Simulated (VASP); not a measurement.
# Adsorption sites of OH on Al(111), part 5 of 8

Which site of Al(111) does OH prefer, and what does it do to the work function?

VASP 6.6.1, plane waves and PAW; the level of theory is named at each step.

So far. Step 6 (The free molecule): The run ended after 3 ionic steps, 0.001 eV below its first step, once the forces on the free atoms met EDIFFG = -0.03. Step 6 (The free molecule): Energy at zero smearing: -7.72540 eV.

### Step 7. Relaxing the adsorbate, site ontop

This step: RPBE; plane waves and PAW (Al, O, H) (VASP 6.6.1).

System of this step: Al12HO (Al(111)). The cell holds 14 atoms: 12 Al, 1 O and 1 H. Its edges and angles: a = 5.743 Å, b = 5.743 Å, c = 19.689 Å, α = 90.0°, β = 90.0°, γ = 60.0°. It derives from Al. OH over the ontop site of Al(111). Vacuum lies along c.

The adsorbate starts over a high-symmetry site, and it relaxes with the upper layers within that symmetry.

Contents of INCAR:

```
SYSTEM = Al12HO
PREC = Normal
ENCUT = 440
EDIFF = 1E-05
NELM = 120
ISMEAR = 1
SIGMA = 0.15
LREAL = Auto
ALGO = Fast
GGA = RP
NBANDS = 35
LORBIT = 11
LWAVE = .FALSE.
LCHARG = .FALSE.
KPAR = 4
IBRION = 2
NSW = 50
ISIF = 2
EDIFFG = -0.03
POTIM = 0.4
MAXMIX = 40
IDIPOL = 3
LDIPOL = .TRUE.
DIPOL = 0.5 0.5 0.532
```

Contents of POSCAR:

```
Al12HO
1.0
    5.7429020072      0.0000000000      0.0000000000
    2.8714510036      4.9734990297      0.0000000000
    0.0000000000      0.0000000000     19.6890598535
Al O H
12 1 1
Selective dynamics
Direct
    0.1666666700      0.1666666700      0.3809222000  F F F
    0.6666666700      0.1666666700      0.3809222000  F F F
    0.1666666700      0.6666666700      0.3809222000  F F F
    0.6666666700      0.6666666700      0.3809222000  F F F
    0.8333333300      0.3333333300      0.4978482100  T T T
    0.3333333300      0.3333333300      0.4978482100  T T T
    0.8333333300      0.8333333300      0.4978482100  T T T
    0.3333333300      0.8333333300      0.4978482100  T T T
    0.0000000000      0.0000000000      0.6150397400  T T T
    0.5000000000      0.0000000000      0.6150397400  T T T
    0.0000000000      0.5000000000      0.6150397400  T T T
    0.5000000000      0.5000000000      0.6150397400  T T T
    0.0000000000      0.0000000000      0.7115400300  T T T
    0.0000000000      0.0000000000      0.7613138700  T T T
```

Contents of KPOINTS:

```
Automatic mesh
0
Gamma
6 6 1
0 0 0
```

The projector-augmented-wave data sets are Al, O and H (PBE family, release 64).

The run is started by

```bash
$ mpirun -np 4 vasp_std
```

Log:

```text
[banner, memory and clock lines left out]
running    4 mpi-ranks, on    1 nodes
[...]
[... a notice as in an earlier step ...]

 LDA part: xc-table for (Slater+PW92), standard interpolation
 POSCAR, INCAR and KPOINTS ok, starting setup
[...]
entering main loop
       N       E                     dE             d eps       ncg     rms          rms(c)
DAV:   1     0.162056680354E+03    0.16206E+03   -0.12462E+04   490   0.775E+02
DAV:   2    -0.294842713231E+02   -0.19154E+03   -0.18175E+03   676   0.154E+02
DAV:   3    -0.536164282245E+02   -0.24132E+02   -0.23611E+02   652   0.527E+01
DAV:   4    -0.543707096349E+02   -0.75428E+00   -0.75292E+00   633   0.111E+01
[...]
RMM:  19    -0.501368534861E+02   -0.13614E-03   -0.40713E-05   380   0.148E-02    0.170E-03
RMM:  20    -0.501368888143E+02   -0.35328E-04   -0.12649E-05   341   0.901E-03    0.157E-03
RMM:  21    -0.501368931328E+02   -0.43186E-05   -0.26882E-06   287   0.548E-03
   1 F= -.50136893E+02 E0= -.50131995E+02  d E =-.501369E+02
[... from here on, the cycles between the ionic steps are left out ...]
   2 F= -.50342650E+02 E0= -.50336386E+02  d E =-.205757E+00
   5 F= -.50395387E+02 E0= -.50388750E+02  d E =-.284489E-01
   9 F= -.50422649E+02 E0= -.50416755E+02  d E =-.931764E-02
  13 F= -.50459034E+02 E0= -.50454256E+02  d E =-.363858E-01
  17 F= -.50473021E+02 E0= -.50467922E+02  d E =-.335623E-02
  21 F= -.50487928E+02 E0= -.50482458E+02  d E =-.182638E-01
  25 F= -.50492465E+02 E0= -.50487252E+02  d E =-.599652E-03
  29 F= -.50496573E+02 E0= -.50491702E+02  d E =-.470765E-02
  33 F= -.50498817E+02 E0= -.50494105E+02  d E =-.486920E-03
  37 F= -.50500407E+02 E0= -.50495737E+02  d E =-.471045E-03
  41 F= -.50506897E+02 E0= -.50502489E+02  d E =-.696041E-02
  45 F= -.50517925E+02 E0= -.50513493E+02  d E =-.972066E-02
  49 F= -.50526672E+02 E0= -.50522218E+02  d E =-.874695E-02
  50 F= -.50529680E+02 E0= -.50525209E+02  d E =-.300772E-02
 trial-energy change:   -0.003008  1 .order   -0.002849   -0.003368   -0.002331
 step:   0.4164(harm=  0.7359)  dis= 0.03600  next Energy=   -50.530748 (dE=-0.408E-02)
```

Run time: 18 min. Hardware: 4 MPI ranks of Intel Xeon Platinum 8175M at 2.50GHz (Skylake/Cascade Lake), shared host; peak memory 1.5 GiB.

From OUTCAR (step 7):

```text
 dipolmoment           0.000000      0.000000     -0.060288 electrons x Angstroem

 k-point     1 :       0.0000    0.0000    0.0000
  band No.  band energies     occupation
    ...
     22       0.1965      2.00087
     23       0.3185      2.02220
     24       0.4889      1.95688
     25       0.4890      1.95677
     26       0.6402      0.58990
     27       1.3923     -0.00000
     28       3.1347     -0.00000
     29       3.1348     -0.00000
     30       3.2075     -0.00000
     31       3.3090     -0.00000
    ...

  Total       -3.4621543     -3.4621543     -0.4076156     -0.0000000      0.0000000     -0.0000000
  in kB       -9.8636710     -9.8636710     -1.1612961     -0.0000000      0.0000000     -0.0000000
  external PRESSURE =      -6.9628794 kB  Pullay stress =       0.0000000 kB

 POSITION                                       TOTAL-FORCE (eV/Angst)
 -----------------------------------------------------------------------------------
      1.43573      0.82892      7.50000        -0.012956     -0.007480      0.024705
      4.30718      0.82892      7.50000         0.012956     -0.007480      0.024705
      2.87145      3.31567      7.50000        -0.000000      0.014961      0.024705
      5.74290      3.31567      7.50000         0.000000     -0.000000      0.082624
      5.74290      1.64763      9.84066        -0.000000     -0.076204     -0.042384
      2.87145      1.65783      9.83195         0.000000     -0.000000     -0.212690
      7.18747      4.14969      9.84066         0.065995      0.038102     -0.042384
      4.29834      4.14969      9.84066        -0.065995      0.038102     -0.042384
      0.00000      0.00000     12.63101         0.000000     -0.000000      0.090570
      5.74290      4.96377     12.08407         0.000000      0.112262      0.023619
      7.17020      2.49161     12.08407         0.097222     -0.056131      0.023619
      4.31560      2.49161     12.08407        -0.097222     -0.056131      0.023619
      0.00000      0.00000     14.34665        -0.000000     -0.000000      0.280354
      0.00000      0.00000     15.30951         0.000000     -0.000000     -0.258676
 -----------------------------------------------------------------------------------
    total drift:                                0.000076      0.000044      0.047193

  FREE ENERGIE OF THE ION-ELECTRON SYSTEM (eV)
  ---------------------------------------------------
  free  energy   TOTEN  =       -50.5296799824 eV

  energy  without entropy=      -50.5162674380  energy(sigma->0) =      -50.52520913

 vacuum level on the upper side and lower side of the slab         3.858         4.217

[... 6 parts as in an earlier step ...]

[... 13 further parts left out ...]
[key lines of the parts left out:]
E-fermi :   0.6026
```

The steps of the relaxation (22 of 50):

```csv
step,energy less that of the first step (eV),largest force (eV/Å)
1,0.0000,2.3528
3,-0.2300,1.8815
6,-0.2692,0.3982
8,-0.2815,0.5887
10,-0.2915,0.5384
13,-0.3221,0.2204
15,-0.3328,0.9641
17,-0.3361,0.8893
20,-0.3509,0.2188
22,-0.3518,0.1895
24,-0.3550,0.5683
27,-0.3591,0.1882
29,-0.3597,0.2228
31,-0.3608,0.1485
34,-0.3629,0.2093
36,-0.3630,0.3422
38,-0.3649,0.3155
41,-0.3700,0.6149
43,-0.3729,0.3382
45,-0.3810,0.5999
48,-0.3888,0.6969
50,-0.3928,0.2803
```

The atoms that moved most (Å):

```csv
atom,dx,dy,dz,length
Al9,0.000,0.000,0.521,0.521
O13,0.000,0.000,0.337,0.337
H14,0.000,0.000,0.320,0.320
Al7,0.009,0.005,0.038,0.040
Al5,0.000,-0.010,0.038,0.040
Al8,-0.009,0.005,0.038,0.040
Al6,0.000,0.000,0.030,0.030
Al12,0.008,0.005,-0.025,0.027
```

Final coordinates:

```xyz
14
Lattice="5.7429 0.0000 0.0000 2.8715 4.9735 0.0000 0.0000 0.0000 19.6891" Properties=species:S:1:pos:R:3
Al    1.4357    0.8289    7.5000
Al    4.3072    0.8289    7.5000
Al    2.8715    3.3157    7.5000
Al    5.7429    3.3157    7.5000
Al    5.7429    1.6476    9.8407
Al    2.8715    1.6578    9.8319
Al    7.1875    4.1497    9.8407
Al    4.2983    4.1497    9.8407
Al    0.0000    0.0000   12.6310
Al    2.8715   -0.0097   12.0841
Al    1.4273    2.4916   12.0841
Al    4.3156    2.4916   12.0841
O     0.0000    0.0000   14.3467
H     0.0000    0.0000   15.3095
```

The run used up its steps with a largest force of 0.28 eV/Å at its last finished step, so it is continued.

### Step 8. Going on with the relaxation

The relaxation goes on from its last finished geometry.

INCAR: that of step 7 with these lines changed.

```diff
@@ -19,3 +19,3 @@
 EDIFFG = -0.03
-POTIM = 0.4
+POTIM = 0.25
 MAXMIX = 40
```

Contents of POSCAR:

```
Al12HO
1.0
    5.7429020072      0.0000000000      0.0000000000
    2.8714510036      4.9734990297      0.0000000000
    0.0000000000      0.0000000000     19.6890598535
Al O H
12 1 1
Selective dynamics
Direct
    0.1666666700      0.1666666700      0.3809222000  F F F
    0.6666666700      0.1666666700      0.3809222000  F F F
    0.1666666700      0.6666666700      0.3809222000  F F F
    0.6666666700      0.6666666700      0.3809222000  F F F
    0.8343594296      0.3312811309      0.4998032170  T T T
    0.3333333300      0.3333333300      0.4993610005  T T T
    0.8343594296      0.8343594296      0.4998032170  T T T
    0.3312811309      0.8343594296      0.4998032170  T T T
    0.0000000000      0.0000000000      0.6415241168  T T T
    0.5009781366      0.9980437269      0.6137455011  T T T
    0.9980437269      0.5009781366      0.6137455011  T T T
    0.5009781366      0.5009781366      0.6137455011  T T T
    0.0000000000      0.0000000000      0.7286610526  T T T
    0.0000000000      0.0000000000      0.7775642781  T T T
```

KPOINTS is that of step 7.

The run is started by

```bash
$ mpirun -np 4 vasp_std
```

Log:

```text
[... set-up lines as in an earlier step ...]
 entering main loop
       N       E                     dE             d eps       ncg     rms          rms(c)
DAV:   1     0.161588745226E+03    0.16159E+03   -0.12466E+04   490   0.775E+02
DAV:   2    -0.297293601431E+02   -0.19132E+03   -0.18114E+03   654   0.154E+02
DAV:   3    -0.540722801110E+02   -0.24343E+02   -0.23824E+02   665   0.526E+01
DAV:   4    -0.547603436960E+02   -0.68806E+00   -0.68718E+00   636   0.106E+01
[...]
RMM:  18    -0.505295809405E+02   -0.36877E-03   -0.12645E-04   436   0.287E-02    0.573E-03
RMM:  19    -0.505296630024E+02   -0.82062E-04   -0.44559E-05   379   0.171E-02    0.277E-03
RMM:  20    -0.505296705602E+02   -0.75577E-05   -0.81195E-06   332   0.906E-03
   1 F= -.50529671E+02 E0= -.50525198E+02  d E =-.505297E+02
[... from here on, the cycles between the ionic steps are left out ...]
   2 F= -.50530863E+02 E0= -.50526383E+02  d E =-.119221E-02
   5 F= -.50537492E+02 E0= -.50532886E+02  d E =-.584308E-02
   9 F= -.50539976E+02 E0= -.50535263E+02  d E =-.114687E-02
  13 F= -.50540581E+02 E0= -.50535928E+02  d E =-.564616E-03
  17 F= -.50541520E+02 E0= -.50537057E+02  d E =-.491471E-03
  21 F= -.50541982E+02 E0= -.50537625E+02  d E =-.655773E-04
  25 F= -.50542282E+02 E0= -.50537907E+02  d E =-.248233E-03
  29 F= -.50542391E+02 E0= -.50538038E+02  d E =0.343883E-04
  33 F= -.50542476E+02 E0= -.50538150E+02  d E =-.851558E-04
  37 F= -.50542524E+02 E0= -.50538229E+02  d E =-.435071E-04
  41 F= -.50542661E+02 E0= -.50538369E+02  d E =-.919248E-04
  45 F= -.50542880E+02 E0= -.50538674E+02  d E =-.440942E-04
  49 F= -.50543132E+02 E0= -.50539066E+02  d E =-.795098E-04
  50 F= -.50543174E+02 E0= -.50539111E+02  d E =-.419962E-04
[...]
trial-energy change:   -0.000042  1 .order   -0.000041   -0.000043   -0.000039
 step:   0.9644(harm=  3.0709)  dis= 0.00224  next Energy=   -50.543405 (dE=-0.272E-03)
```

Wall time 12 min (4 MPI ranks); peak memory 1.5 GiB.

Parts of OUTCAR (step 8):

```text
 dipolmoment           0.000000      0.000000     -0.059086 electrons x Angstroem

 k-point     1 :       0.0000    0.0000    0.0000
  band No.  band energies     occupation
    ...
     22       0.1858      2.00101
     23       0.3457      2.04505
     24       0.4858      1.90335
     25       0.4859      1.90324
     26       0.5926      0.94195
     27       1.3961     -0.00000
     28       3.1244     -0.00000
     29       3.1244     -0.00000
     30       3.2134     -0.00000
     31       3.2953     -0.00000
    ...

  Total       -3.5673367     -3.5673367      0.2151480      0.0000000      0.0000000      0.0000000
  in kB      -10.1633354    -10.1633354      0.6129564      0.0000000      0.0000000      0.0000000
  external PRESSURE =      -6.5712382 kB  Pullay stress =       0.0000000 kB

 POSITION                                       TOTAL-FORCE (eV/Angst)
 -----------------------------------------------------------------------------------
      1.43573      0.82892      7.50000        -0.044016     -0.025412     -0.050541
      4.30718      0.82892      7.50000         0.044016     -0.025412     -0.050541
      2.87145      3.31567      7.50000         0.000000      0.050825     -0.050541
      5.74290      3.31567      7.50000         0.000000     -0.000000      0.080199
      5.74290      1.63914      9.83282         0.000000     -0.007173     -0.002822
      2.87145      1.65783      9.77949         0.000000     -0.000000      0.033519
      7.19481      4.15393      9.83282         0.006212      0.003587     -0.002822
      4.29099      4.15393      9.83282        -0.006212      0.003587     -0.002822
      0.00000      0.00000     12.67497         0.000000     -0.000000     -0.021481
      2.87145      0.00717     12.07242         0.000000      0.001131     -0.001145
      1.44194      2.48316     12.07242         0.000979     -0.000565     -0.001145
      4.30096      2.48316     12.07242        -0.000979     -0.000565     -0.001145
      0.00000      0.00000     14.38487         0.000000     -0.000000      0.002784
      0.00000      0.00000     15.34148         0.000000     -0.000000      0.068504
 -----------------------------------------------------------------------------------
    total drift:                                0.000081      0.000047      0.012866

  FREE ENERGIE OF THE ION-ELECTRON SYSTEM (eV)
  ---------------------------------------------------
  free  energy   TOTEN  =       -50.5431744242 eV

  energy  without entropy=      -50.5309850449  energy(sigma->0) =      -50.53911130

 vacuum level on the upper side and lower side of the slab         4.020         4.395

[... 7 parts as in an earlier step ...]

[... 12 further parts left out ...]
[key lines of the parts left out:]
E-fermi :   0.5874
```

CONTCAR:

```
Al12HO
   1.00000000000000
     5.7429020071999997    0.0000000000000000    0.0000000000000000
     2.8714510035999998    4.9734990297000001    0.0000000000000000
     0.0000000000000000    0.0000000000000000   19.6890598535000017
  Al              O               H
    12     1     1
Selective dynamics
Direct
     0.1666666699999979    0.1666666699999979    0.3809222000000005   F   F   F
     0.6666666699999979    0.1666666699999979    0.3809222000000005   F   F   F
     0.1666666699999979    0.6666666699999979    0.3809222000000005   F   F   F
     0.6666666699999979    0.6666666699999979    0.3809222000000005   F   F   F
     0.8352122393247561    0.3295755114504887    0.4994051991296870   T   T   T
     0.3333333300000021    0.3333333300000021    0.4966966788925943   T   T   T
     0.8352122393247561    0.8352122393247561    0.4994051991296870   T   T   T
     0.3295755114504887    0.8352122393247561    0.4994051991296870   T   T   T
     0.0000000000000000    0.0000000000000000    0.6437569789564288   T   T   T
     0.4992788214223376    0.0014423572553194    0.6131536843270676   T   T   T
     0.0014423572553194    0.4992788214223376    0.6131536843270676   T   T   T
     0.4992788214223376    0.4992788214223376    0.6131536843270676   T   T   T
     0.0000000000000000    0.0000000000000000    0.7306019799910057   T   T   T
     0.0000000000000000    0.0000000000000000    0.7791882156113622   T   T   T
```

Relaxation path (22 of 50):

```csv
step,energy less that of the first step (eV),largest force (eV/Å)
1,0.0000,0.2800
3,-0.0020,0.2449
6,-0.0091,0.2439
8,-0.0102,0.0640
10,-0.0104,0.0850
13,-0.0109,0.0794
15,-0.0115,0.1017
17,-0.0118,0.1052
20,-0.0122,0.0523
22,-0.0124,0.1016
24,-0.0125,0.0794
27,-0.0128,0.0360
29,-0.0127,0.0669
31,-0.0128,0.0546
34,-0.0128,0.0435
36,-0.0129,0.0648
38,-0.0129,0.0898
41,-0.0130,0.0725
43,-0.0132,0.0641
45,-0.0132,0.0592
48,-0.0134,0.0844
50,-0.0135,0.0685
```

The atoms that moved most (Å):

```csv
atom,dx,dy,dz,length
Al6,0.000,0.000,-0.052,0.052
Al9,0.000,0.000,0.044,0.044
O13,0.000,0.000,0.038,0.038
H14,0.000,0.000,0.032,0.032
Al10,0.000,0.017,-0.012,0.021
Al12,-0.015,-0.008,-0.012,0.021
Al11,0.015,-0.008,-0.012,0.021
Al5,0.000,-0.008,-0.008,0.012
```

The relaxed structure:

```cif
data_structure
_symmetry_space_group_name_H-M 'P 1'
_symmetry_Int_Tables_number 1
_cell_length_a 5.7429
_cell_length_b 5.7429
_cell_length_c 19.6891
_cell_angle_alpha 90.000
_cell_angle_beta 90.000
_cell_angle_gamma 60.000
_cell_volume 562.37
loop_
_atom_site_label
_atom_site_type_symbol
_atom_site_fract_x
_atom_site_fract_y
_atom_site_fract_z
_atom_site_occupancy
Al1 Al 0.16667 0.16667 0.38092 1
Al2 Al 0.66667 0.16667 0.38092 1
Al3 Al 0.16667 0.66667 0.38092 1
Al4 Al 0.66667 0.66667 0.38092 1
Al5 Al 0.83521 0.32958 0.49941 1
Al6 Al 0.33333 0.33333 0.49670 1
Al7 Al 0.83521 0.83521 0.49941 1
Al8 Al 0.32958 0.83521 0.49941 1
Al9 Al 0.00000 0.00000 0.64376 1
Al10 Al 0.49928 0.00144 0.61315 1
Al11 Al 0.00144 0.49928 0.61315 1
Al12 Al 0.49928 0.49928 0.61315 1
O13 O 0.00000 0.00000 0.73060 1
H14 H 0.00000 0.00000 0.77919 1
```

The run used up its steps with a largest force of 0.07 eV/Å at its last finished step, short of the threshold. The session accepts it under a looser, picked bar, without proof that a minimum is near.

### Finishing the relaxation

The relaxation in step 8 stopped after 50 ionic steps without meeting its force threshold of 0.03 eV/Å, because NSW = 50 allowed no more. The sign is a missing line: its log doesn't end with «reached required accuracy». So its last structure isn't yet a minimum, and its CONTCAR becomes the POSCAR of a further run.

The new tries, beside the failed run:

| run | outcome | wall time |
| --- | --- | --- |
| first run | not converged after 50 ionic steps | 12 min |
| a restart from CONTCAR | converged after 15 ionic steps | 38 s |

The first run was on 4 MPI ranks of Intel Xeon Platinum 8175M at 2.50GHz (Skylake/Cascade Lake), shared host. The rerun used another build of VASP 6.6.1, on 8 MPI ranks of AMD EPYC (Zen 4) in a virtual machine, shared host. The input that worked differs from the first in these lines:

```diff
-NSW = 50
+NSW = 200
```

VASP rounds the bands to 36 for these ranks. Started by `mpirun -np 8 vasp_std`, it ends with:

```text
RMM:   2    -0.505434547393E+02    0.14146E-05   -0.32093E-05   364   0.216E-02
  15 F= -.50543455E+02 E0= -.50539379E+02  d E =-.535173E-04
 curvature:  -1.28 expect dE=-0.716E-04 dE for cont linesearch -0.114E-05
 trial: gam= 0.35387 g(F)=  0.559E-04 g(S)=  0.000E+00 ort =-0.228E-04 (trialstep = 0.223E+00)
 search vector abs. value=  0.113E-03
 reached required accuracy - stopping structural energy minimisation
```

Among its results: energy -50.5394 eV; no gap. The further steps changed the free energy by -0.3 meV for the cell. Wherever the unfinished run's energy is used above, it is off by that much.

[end of part 5 of 8]

[Lines on the potential files, build, host, timing and source positions are cut from VASP's logs without a mark.]

[Logs are printed without paths, hosts, clocks, repeated set-up lines and the standing remarks that a program may print on its own settings, such as how far it seeks lower states.]

[Hosts, paths, dates, database ids (printed as entryN), source tags and the programs' standing remarks are cut or masked in the printed files.]

[Runs that stopped without an error message from VASP are left out.]
